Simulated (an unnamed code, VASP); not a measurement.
# Cross-check of SiTe2 between VASP and the unnamed code

Aim: how closely do two programs agree when they are given the same cell, functional and k mesh? The cell is taken from a series of runs on this material, whose earlier steps may have relaxed, scaled, displaced or heated it; both programs get it as it stands.

Main program and level: unnamed code; plane waves, with VASP 6.6.1 beside it; PBEsol.

**1. Set-up**

The cell holds 3 atoms: 1 Si and 2 Te. Its edges and angles: a = 3.740 Å, b = 3.712 Å, c = 30.424 Å, α = 90.0°, β = 90.0°, γ = 120.2°. Vacuum lies along c.

As a file:

```xyz
3
Lattice="3.7396 0.0000 0.0000 -1.8698 3.2062 0.0000 0.0000 0.0000 30.4240" Properties=species:S:1:pos:R:3
Si    0.0000    0.0000   10.0000
Te    0.0000    2.1437   11.6206
Te    1.8698    1.0625    8.3794
```

**2. VASP: zone-centre phonons, PBEsol**

Second derivatives magnify differences that forces hide, and they need a tight electronic threshold.

Lines of VASP's logs that name or quote its potential files are left out.

INCAR reads:

```
SYSTEM = SiTe2
PREC = Accurate
ENCUT = 500
EDIFF = 1E-08
NELM = 120
ISMEAR = 1
SIGMA = 0.2
LREAL = .FALSE.
ALGO = Normal
GGA = PS
NBANDS = 14
LORBIT = 11
LWAVE = .FALSE.
LCHARG = .FALSE.
ISIF = 2
LDIPOL = .TRUE.
IDIPOL = 3
DIPOL = 0.5 0.5 0.329
LVHAR = .TRUE.
IBRION = 8
LASPH = .TRUE.
GGA_COMPAT = .FALSE.
NELMDL = -8
KPAR = 2
```

POSCAR reads:

```
SiTe2
1.0
    3.7396058904      0.0000000000      0.0000000000
   -1.8698029452      3.2062077642      0.0000000000
    0.0000000000      0.0000000000     30.4240000000
Si Te
1 2
Direct
    0.0000000000      0.0000000000      0.3286878780
    0.3343081971      0.6686163943      0.3819566385
    0.6656918029      0.3313836057      0.2754191175
```

KPOINTS reads:

```
Automatic mesh
0
Gamma
15 15 1
0 0 0
```

Potentials, in the order of the species: Si and Te (PBE family, release 64).

Command:

```console
$ mpirun -np 2 vasp_std
```

Numbers of over 12 decimals in the logs are rounded to 6 here.

Output:

```text
[banner, memory and clock lines left out]
running    2 mpi-ranks, on    1 nodes
 distrk:  each k-point on    1 cores,    2 groups
 distr:  one band on    1 cores,    1 groups

 POSCAR found type information on POSCAR SiTe
 POSCAR found :  2 types and       3 ions
|                                                                             |
|               ----> ADVICE to this user running VASP <----                  |
|                                                                             |
|     You enforced a specific xc type in the INCAR file but a different       |
|     [... a line on the potential file left out ...]
|     I HOPE YOU KNOW WHAT YOU ARE DOING!                                     |
|                                                                             |

 LDA part: xc-table for (Slater+PW92), standard interpolation
 POSCAR, INCAR and KPOINTS ok, starting setup
 FFT: planning ... GRIDC
 FFT: planning ... GRID_SOFT
 FFT: planning ... GRID
 WAVECAR not read
 entering main loop
       N       E                     dE             d eps       ncg     rms          rms(c)
DAV:   1     0.104186242079E+03    0.10419E+03   -0.42625E+03  1792   0.731E+02
DAV:   2    -0.239387066191E+01   -0.10658E+03   -0.99331E+02  3070   0.124E+02
DAV:   3    -0.124782777244E+02   -0.10084E+02   -0.99306E+01  2406   0.480E+01
DAV:   4    -0.127786674081E+02   -0.30039E+00   -0.29897E+00  2418   0.103E+01
DAV:   5    -0.127904637521E+02   -0.11796E-01   -0.11794E-01  2944   0.218E+00
DAV:   6    -0.127905949450E+02   -0.13119E-03   -0.13119E-03  2618   0.192E-01
DAV:   7    -0.127906004331E+02   -0.54881E-05   -0.54879E-05  2936   0.357E-02
DAV:   8    -0.127906005769E+02   -0.14387E-06   -0.14395E-06  2678   0.419E-03    0.978E+00
DAV:   9    -0.126913624038E+02    0.99238E-01   -0.86868E-02  2356   0.198E+00    0.533E+00
DAV:  10    -0.126597755867E+02    0.31587E-01   -0.69810E-02  2410   0.151E+00    0.508E-01
DAV:  11    -0.126592698749E+02    0.50571E-03   -0.79495E-03  2356   0.561E-01    0.314E-01
DAV:  12    -0.126591429339E+02    0.12694E-03   -0.84362E-04  2840   0.171E-01    0.162E-01
DAV:  13    -0.126588192232E+02    0.32371E-03   -0.60382E-04  2350   0.134E-01    0.137E-01
DAV:  14    -0.126589468529E+02   -0.12763E-03   -0.69482E-05  2242   0.543E-02    0.321E-02
[...]
DAV:  22    -0.126593463266E+02   -0.42570E-05   -0.13621E-07  2278   0.108E-03    0.539E-04
DAV:  23    -0.126593485599E+02   -0.22333E-05   -0.30680E-08  2324   0.570E-04    0.335E-04
DAV:  24    -0.126593499550E+02   -0.13951E-05   -0.20142E-08  2080   0.398E-04    0.397E-04
DAV:  25    -0.126593502900E+02   -0.33499E-06   -0.43856E-10  1916   0.149E-04    0.145E-04
DAV:  26    -0.126593505755E+02   -0.28549E-06   -0.17727E-09  1648   0.155E-04    0.103E-04
DAV:  27    -0.126593506099E+02   -0.34402E-07    0.45258E-10  1886   0.608E-05    0.707E-05
DAV:  28    -0.126593506313E+02   -0.21449E-07    0.62500E-10  1550   0.382E-05    0.324E-05
DAV:  29    -0.126593506349E+02   -0.35249E-08    0.69322E-10  1826   0.198E-05
   1 F= -.12659351E+02 E0= -.12659191E+02  d E =-.478964E-03
 Linear response reoptimize wavefunctions to high precision
DAV:   1    -0.126593506362E+02   -0.13372E-08    0.71061E-10  1520   0.110E-05
DAV:   2    -0.126593506362E+02    0.90949E-11    0.72114E-10  1910   0.547E-06
 Linear response DOF=           6
 Linear response progress:
  Degree of freedom:   1/  6
       N       E                     dE             d eps       ncg     rms          rms(c)
RMM:   1    -0.189773450253E-01   -0.18977E-01    0.12485E-02  4363   0.843E-01
RMM:   2    -0.165247611460E-01    0.24526E-02   -0.14241E-03  2888   0.213E-01    0.984E-02
RMM:   3    -0.165595414639E-01   -0.34780E-04   -0.73068E-05  2929   0.525E-02    0.555E-02
RMM:   4    -0.166364771109E-01   -0.76936E-04   -0.30756E-05  2899   0.288E-02    0.531E-03
RMM:   5    -0.166259031676E-01    0.10574E-04   -0.14405E-06  3066   0.741E-03    0.228E-03
RMM:   6    -0.166176127025E-01    0.82905E-05   -0.18811E-07  3141   0.226E-03    0.875E-04
RMM:   7    -0.166183507128E-01   -0.73801E-06   -0.14737E-08  3050   0.787E-04    0.268E-04
RMM:   8    -0.166189490908E-01   -0.59838E-06   -0.22041E-09  3237   0.220E-04    0.591E-05
RMM:   9    -0.166190200589E-01   -0.70968E-07   -0.89199E-10  3041   0.115E-04    0.411E-05
RMM:  10    -0.166190316750E-01   -0.11616E-07   -0.17514E-09  3366   0.342E-05    0.524E-06
RMM:  11    -0.166190357760E-01   -0.41010E-08   -0.65278E-10  3196   0.164E-05    0.272E-06
 first order change of Fermi-energy   0.21072E-03
 force on displaced ion       1 direction 1 :  -4.111   0.000   0.000
 Linear response progress:
  Degree of freedom:   2/  6
       N       E                     dE             d eps       ncg     rms          rms(c)
RMM:   1    -0.188331311420E-01   -0.18833E-01    0.12306E-02  4424   0.840E-01
RMM:   2    -0.164589631296E-01    0.23742E-02   -0.13908E-03  2889   0.211E-01    0.979E-02
RMM:   3    -0.164913609571E-01   -0.32398E-04   -0.73770E-05  2922   0.524E-02    0.550E-02
RMM:   4    -0.165668277392E-01   -0.75467E-04   -0.32166E-05  3034   0.290E-02    0.691E-03
RMM:   5    -0.165616895990E-01    0.51381E-05   -0.21295E-06  3111   0.771E-03    0.299E-03
RMM:   6    -0.165503178192E-01    0.11372E-04   -0.46383E-07  3085   0.335E-03    0.108E-03
[...]
RMM:   4    -0.282600836747E-01    0.13231E-02   -0.66973E-04  3005   0.937E-02    0.623E-02
RMM:   5    -0.282871126463E-01   -0.27029E-04   -0.10954E-04  3059   0.456E-02    0.235E-02
RMM:   6    -0.283112801889E-01   -0.24168E-04   -0.39102E-06  3194   0.111E-02    0.170E-02
RMM:   7    -0.283564607455E-01   -0.45181E-04   -0.35726E-06  3273   0.875E-03    0.317E-03
RMM:   8    -0.283579429015E-01   -0.14822E-05   -0.12388E-07  3280   0.180E-03    0.134E-03
RMM:   9    -0.283760059755E-01   -0.18063E-04   -0.13580E-06  3264   0.398E-03    0.474E-04
RMM:  10    -0.283796625293E-01   -0.36566E-05   -0.90353E-08  3326   0.975E-04    0.341E-04
RMM:  11    -0.283833866873E-01   -0.37242E-05   -0.25127E-07  3288   0.131E-03    0.274E-04
RMM:  12    -0.283841294527E-01   -0.74277E-06   -0.65063E-08  3480   0.647E-04    0.871E-05
RMM:  13    -0.283840305911E-01    0.98862E-07   -0.43650E-08  3453   0.507E-04    0.974E-05
RMM:  14    -0.283836820742E-01    0.34852E-06   -0.55677E-08  3564   0.307E-04    0.460E-05
RMM:  15    -0.283831131154E-01    0.56896E-06   -0.47233E-08  3489   0.228E-04    0.189E-05
RMM:  16    -0.283826391909E-01    0.47392E-06   -0.29748E-08  3524   0.950E-05    0.145E-05
RMM:  17    -0.283824515803E-01    0.18761E-06   -0.10730E-08  3455   0.346E-05    0.411E-06
RMM:  18    -0.283823519963E-01    0.99584E-07   -0.25094E-09  3321   0.214E-05    0.374E-06
RMM:  19    -0.283823378558E-01    0.14140E-07    0.75837E-09  3053   0.103E-05    0.151E-06
RMM:  20    -0.283823423373E-01   -0.44815E-08    0.29625E-09  2906   0.651E-06    0.677E-07
 first order change of Fermi-energy   0.26401E-01
 force on displaced ion       1 direction 3 :  -0.000   0.158  -4.860
 Linear response progress:
  Degree of freedom:   4/  6
       N       E                     dE             d eps       ncg     rms          rms(c)
RMM:   1    -0.409000445001E-01   -0.40900E-01    0.32765E-02  7615   0.105E+00
RMM:   2    -0.403806710526E-01    0.51937E-03   -0.20731E-03  5187   0.282E-01    0.709E-02
RMM:   3    -0.404441363913E-01   -0.63465E-04   -0.12807E-04  5130   0.682E-02    0.510E-02
RMM:   4    -0.405162620404E-01   -0.72126E-04   -0.20535E-05  5292   0.273E-02    0.141E-02
RMM:   5    -0.405414973135E-01   -0.25235E-04   -0.16835E-06  5510   0.873E-03    0.345E-03
RMM:   6    -0.405368203339E-01    0.46770E-05   -0.20335E-07  5569   0.259E-03    0.554E-04
RMM:   7    -0.405357388312E-01    0.10815E-05   -0.29229E-08  5843   0.750E-04    0.248E-04
RMM:   8    -0.405360548926E-01   -0.31606E-06   -0.19275E-08  5724   0.291E-04    0.979E-05
RMM:   9    -0.405363245851E-01   -0.26969E-06    0.25480E-08  5792   0.139E-04    0.258E-05
RMM:  10    -0.405362902531E-01    0.34332E-07    0.31658E-08  5878   0.562E-05    0.929E-06
RMM:  11    -0.405362975202E-01   -0.72672E-08   -0.53530E-09  5791   0.238E-05    0.567E-06
 first order change of Fermi-energy  -0.15842E-03
 force on displaced ion       2 direction 1 :  -2.693   0.009  -0.001
 Linear response progress:
  Degree of freedom:   5/  6
       N       E                     dE             d eps       ncg     rms          rms(c)
RMM:   1    -0.407030077592E-01   -0.40703E-01    0.31659E-02  4338   0.104E+00
RMM:   2    -0.401550161497E-01    0.54799E-03   -0.20147E-03  2925   0.278E-01    0.705E-02
RMM:   3    -0.402174853589E-01   -0.62469E-04   -0.12619E-04  2891   0.677E-02    0.506E-02
RMM:   4    -0.402873603850E-01   -0.69875E-04   -0.20198E-05  3007   0.272E-02    0.142E-02
RMM:   5    -0.403128656368E-01   -0.25505E-04   -0.22549E-06  3139   0.893E-03    0.360E-03
RMM:   6    -0.403101136894E-01    0.27519E-05   -0.32184E-07  3147   0.282E-03    0.193E-03
RMM:   7    -0.403074278640E-01    0.26858E-05   -0.10052E-07  3149   0.127E-03    0.349E-04
RMM:   8    -0.403072072783E-01    0.22059E-06   -0.10227E-08  3302   0.395E-04    0.135E-04
RMM:   9    -0.403074973203E-01   -0.29004E-06   -0.13948E-09  3298   0.154E-04    0.337E-05
RMM:  10    -0.403075065250E-01   -0.92048E-08    0.31592E-10  3272   0.601E-05    0.935E-06
 first order change of Fermi-energy  -0.49860E-02
 force on displaced ion       2 direction 2 :   0.000  -2.699   0.041
 Linear response progress:
  Degree of freedom:   6/  6
       N       E                     dE             d eps       ncg     rms          rms(c)
RMM:   1    -0.889841265438E-01   -0.88984E-01    0.11895E-01  5156   0.145E+00
RMM:   2    -0.783302792591E-01    0.10654E-01   -0.68200E-03  3214   0.521E-01    0.209E-01
RMM:   3    -0.755698915933E-01    0.27604E-02   -0.77966E-03  3595   0.280E-01    0.173E-01
RMM:   4    -0.735820187404E-01    0.19879E-02   -0.87360E-04  2991   0.117E-01    0.641E-02
RMM:   5    -0.735627781474E-01    0.19241E-04   -0.15746E-04  3134   0.518E-02    0.221E-02
RMM:   6    -0.736383393853E-01   -0.75561E-04   -0.68399E-06  3201   0.141E-02    0.158E-02
RMM:   7    -0.737629162761E-01   -0.12458E-03   -0.74573E-06  3322   0.115E-02    0.307E-03
RMM:   8    -0.737740847686E-01   -0.11168E-04   -0.51904E-07  3314   0.320E-03    0.191E-03
RMM:   9    -0.738380647647E-01   -0.63980E-04   -0.18258E-06  3201   0.463E-03    0.879E-04
RMM:  10    -0.738536303511E-01   -0.15566E-04   -0.32148E-07  3311   0.163E-03    0.643E-04
RMM:  11    -0.738736048420E-01   -0.19974E-04   -0.11436E-06  3280   0.261E-03    0.343E-04
RMM:  12    -0.738739045379E-01   -0.29970E-06   -0.17723E-07  3424   0.539E-04    0.293E-04
RMM:  13    -0.738759315865E-01   -0.20270E-05   -0.29462E-07  3480   0.105E-03    0.192E-04
RMM:  14    -0.738755742682E-01    0.35732E-06   -0.29075E-07  3480   0.558E-04    0.943E-05
[...]
RMM:  19    -0.738719534719E-01    0.14483E-06   -0.42702E-08  3373   0.281E-05    0.427E-06
RMM:  20    -0.738719182709E-01    0.35201E-07   -0.21868E-08  3331   0.189E-05    0.292E-06
RMM:  21    -0.738719845686E-01   -0.66298E-07   -0.11126E-08  3213   0.144E-05    0.173E-06
RMM:  22    -0.738720162920E-01   -0.31723E-07   -0.12143E-08  2908   0.880E-06    0.116E-06
RMM:  23    -0.738721016064E-01   -0.85314E-07   -0.21039E-09  3095   0.945E-06    0.762E-07
RMM:  24    -0.738721151372E-01   -0.13531E-07   -0.47960E-09  2523   0.773E-06    0.807E-07
RMM:  25    -0.738721385332E-01   -0.23396E-07   -0.59610E-10  2710   0.782E-06    0.220E-07
RMM:  26    -0.738721431965E-01   -0.46633E-08   -0.12103E-09  2311   0.730E-06    0.150E-07
 first order change of Fermi-energy   0.98304E+00
 force on displaced ion       2 direction 3 :  -0.000   0.061 -10.335
 Linear response finished
```

From OUTCAR (step 2):

```text
ion  position               nearest neighbor table
   1  0.000  0.000  0.329-   3 2.69   2 2.69   3 2.69   2 2.69   3 2.69   2 2.69
   2  0.334  0.669  0.382-   1 2.69   1 2.69   1 2.69
   3  0.666  0.331  0.275-   1 2.69   1 2.69   1 2.69

  LATTYP: Found a base centered orthorhombic cell.
 ALAT       =     3.7396058904
 B/A-ratio  =     1.7147302995
 C/A-ratio  =     8.1356166643

 Subroutine GETGRP returns: Found  4 space group operations
 (whereof  2 operations were pure point group operations)

The static configuration has the point symmetry C_1h.
 The point group associated with its full space group is C_2h.

 Found     64 irreducible k-points:

   k-points           NKPTS =     64   k-points in BZ     NKDIM =     64   number of bands    NBANDS=     14

   dimension x,y,z NGX =    28 NGY =   28 NGZ =  224
   dimension x,y,z NGXF=    56 NGYF=   56 NGZF=  448

   ENCUT  =  500.0 eV  36.75 Ry    6.06 a.u.   6.82  6.77 55.47*2*pi/ulx,y,z

   NELECT =      16.0000    total number of electrons

 k-points in reciprocal lattice and weights: Automatic mesh
   0.00000000  0.00000000  0.00000000       0.004
   0.06666667  0.00000000  0.00000000       0.018
   0.13333333  0.00000000  0.00000000       0.018
   0.20000000  0.00000000  0.00000000       0.018
   0.26666667  0.00000000  0.00000000       0.018
   0.33333333  0.00000000  0.00000000       0.018
   0.40000000  0.00000000  0.00000000       0.018
   0.46666667  0.00000000  0.00000000       0.018
   0.00000000  0.06666667  0.00000000       0.009
[...]
0.00000000  0.46666667  0.00000000       0.009
   0.06666667  0.46666667  0.00000000       0.009

 dipolmoment           0.000000      0.000000      0.000000 electrons x Angstroem

 average (electrostatic) potential at core
       1 -92.1260       2 -96.3885       3 -96.3885

  Total        0.4032740      0.5045415      0.1155579      0.0000000      0.0024491      0.0000000
  in kB        1.7712385      2.2160199      0.5075473      0.0000000      0.0107569      0.0000000
  external PRESSURE =       1.4982686 kB  Pullay stress =       0.0000000 kB

  energy-cutoff  :      500.00
  volume of cell :      364.78
      direct lattice vectors                 reciprocal lattice vectors
     3.739605890  0.000000000  0.000000000     0.267407858  0.155947473  0.000000000
    -1.869802945  3.206207764  0.000000000     0.000000000  0.311894947  0.000000000
     0.000000000  0.000000000 30.424000000     0.000000000  0.000000000  0.032868788

 POSITION                                       TOTAL-FORCE (eV/Angst)
 -----------------------------------------------------------------------------------
      0.00000      0.00000     10.00000         0.000000      0.000000      0.000000
     -0.00000      2.14372     11.62065         0.000000      0.000837      0.036735
      1.86980      1.06248      8.37935         0.000000     -0.000837     -0.036735
 -----------------------------------------------------------------------------------
    total drift:                                0.000000      0.000000      0.000007

 Eigenvectors and eigenvalues of the dynamical matrix
 ----------------------------------------------------

   1 f  =    8.328468 THz    52.329305 2PiTHz  277.807777 cm-1    34.443759 meV
             X         Y         Z           dx          dy          dz
      0.000000  0.000000 10.000000    -0.000000   -0.048022    0.803983
     -0.000000  2.143723 11.620649     0.000000    0.010719   -0.418972
      1.869803  1.062485  8.379351     0.000000    0.010719   -0.418972

   2 f  =    6.364549 THz    39.989638 2PiTHz  212.298489 cm-1    26.321646 meV
             X         Y         Z           dx          dy          dz
      0.000000  0.000000 10.000000    -0.000000   -0.947987   -0.034808
     -0.000000  2.143723 11.620649     0.000000    0.222141    0.026615
      1.869803  1.062485  8.379351     0.000000    0.222141    0.026615

   3 f  =    6.301432 THz    39.593064 2PiTHz  210.193141 cm-1    26.060616 meV
             X         Y         Z           dx          dy          dz
      0.000000  0.000000 10.000000    -0.949136    0.000000    0.000000
     -0.000000  2.143723 11.620649     0.222644   -0.000000   -0.000000
      1.869803  1.062485  8.379351     0.222644   -0.000000   -0.000000

   4 f  =    4.466597 THz    28.064458 2PiTHz  148.989645 cm-1    18.472353 meV
             X         Y         Z           dx          dy          dz
      0.000000  0.000000 10.000000     0.000000   -0.000000   -0.000000
     -0.000000  2.143723 11.620649    -0.000000    0.002940   -0.707101
      1.869803  1.062485  8.379351     0.000000   -0.002940    0.707101

   5 f  =    2.525770 THz    15.869880 2PiTHz   84.250614 cm-1    10.445740 meV
             X         Y         Z           dx          dy          dz
      0.000000  0.000000 10.000000    -0.000000   -0.000000    0.000000
     -0.000000  2.143723 11.620649     0.707107    0.000000    0.000000
      1.869803  1.062485  8.379351    -0.707107   -0.000000    0.000000

   6 f  =    2.515328 THz    15.804274 2PiTHz   83.902322 cm-1    10.402558 meV
             X         Y         Z           dx          dy          dz
      0.000000  0.000000 10.000000     0.000000    0.000000   -0.000000
     -0.000000  2.143723 11.620649     0.000000   -0.707101   -0.002940
      1.869803  1.062485  8.379351    -0.000000    0.707101    0.002940

   7 f/i=    0.000004 THz     0.000026 2PiTHz    0.000138 cm-1     0.000017 meV
             X         Y         Z           dx          dy          dz
      0.000000  0.000000 10.000000     0.314866   -0.000000    0.000000
     -0.000000  2.143723 11.620649     0.671141   -0.000000    0.000000
      1.869803  1.062485  8.379351     0.671141   -0.000000    0.000000

   8 f/i=    0.002360 THz     0.014827 2PiTHz    0.078713 cm-1     0.009759 meV
             X         Y         Z           dx          dy          dz
      0.000000  0.000000 10.000000    -0.000000   -0.314513    0.000728
     -0.000000  2.143723 11.620649    -0.000000   -0.671221    0.001551
      1.869803  1.062485  8.379351    -0.000000   -0.671221    0.001551

   9 f/i=    2.714154 THz    17.053532 2PiTHz   90.534427 cm-1    11.224833 meV
             X         Y         Z           dx          dy          dz
      0.000000  0.000000 10.000000     0.000000    0.009840    0.593632
     -0.000000  2.143723 11.620649     0.000000   -0.000668    0.568992
      1.869803  1.062485  8.379351     0.000000   -0.000668    0.568992

 ELASTIC MODULI CONTR FROM IONIC RELAXATION (kBar)
 Direction    XX          YY          ZZ          XY          YZ          ZX
 --------------------------------------------------------------------------------
 XX         -31.2006     -7.2747    -70.7629     -0.0000     17.4116      0.0000
 YY          -7.2747    -29.6401    -62.3533     -0.0000    -19.5862      0.0000
 ZZ         -70.7629    -62.3533   -235.7344     -0.0000      0.6880      0.0000
 XY          -0.0000     -0.0000     -0.0000     -0.5331      0.0000      6.8685
 YZ          17.4116    -19.5862      0.6880      0.0000    -29.7255     -0.0000
 ZX           0.0000      0.0000      0.0000      6.8685     -0.0000    -88.4965
 --------------------------------------------------------------------------------

 vacuum level on the upper side and lower side of the slab         2.504         2.504
```

Energies printed during the response cycles are not total energies of the cell. The PAW data sets were made with PBE, which is usual practice but a small mismatch for other functionals.

**Going back: the dipole correction in a response run**

The input of VASP's phonon run in step 2 combines linear response (IBRION = 8) with the dipole correction (LDIPOL). VASP doesn't warn of that, but in this version the combination can spoil the modes that move atoms along the normal. The modes show it: a free slab can be moved in any direction at no cost, so three of them must be zero, yet only two lie within 10 cm⁻¹ of zero.

The rerun leaves the dipole correction out. Changes to INCAR:

```diff
-LDIPOL = .TRUE.
-IDIPOL = 3
-DIPOL = 0.5 0.5 0.329
-LVHAR = .TRUE.
-KPAR = 2
+KPAR = 8
```

KPAR shares the k points among the ranks. The runs side by side:

| run | LDIPOL |
| --- | --- |
| first run | on |
| rerun | off |
| finite displacements | on |

The modes in cm⁻¹, with imaginary ones negative and each column sorted, so that a row need not be the same vibration throughout:

| no. | first run | rerun | finite displacements |
| --- | --- | --- | --- |
| 1 | -90.5 | -0.2 | -0.1 |
| 2 | -0.1 | 0.0 | 0.0 |
| 3 | 0.0 | 0.0 | 0.0 |
| 4 | 83.9 | 83.9 | 83.8 |
| 5 | 84.3 | 84.2 | 84.2 |
| 6 | 149.0 | 149.0 | 148.9 |
| 7 | 210.2 | 210.2 | 210.2 |
| 8 | 212.3 | 212.3 | 212.4 |
| 9 | 277.8 | 307.0 | 307.2 |

Finite displacements (IBRION = 6) are an independent check, and do work with the dipole correction. Row by row, the rerun and that check differ by at most 0.2 cm⁻¹. The first run was on 2 MPI ranks of AMD EPYC 9R45 (Zen 5), shared host. The new runs used another build of VASP 6.6.1, on 8 MPI ranks of AMD EPYC (Zen 3) in a virtual machine, shared host.

Row by row, the first run and the rerun differ most at no. 1 (-90.5 against -0.2 cm⁻¹) and no. 9 (277.8 against 307.0 cm⁻¹). These values supersede the first ones. Other numbers and conclusions above still rest on the first settings, and may be off too.

(Part 1 of 2 ends here.)

[Lines on the potential files, build, host, timing and source positions are cut from VASP's logs without a mark.]

[Logs are printed without paths, hosts, clocks, repeated set-up lines and the standing remarks that a program may print on its own settings, such as how far it seeks lower states.]

[Hosts, paths, dates, database ids (printed as entryN), source tags and the programs' standing remarks are cut or masked in the printed files.]

[VASP runs that did not converge can be left out without a line of their own.]
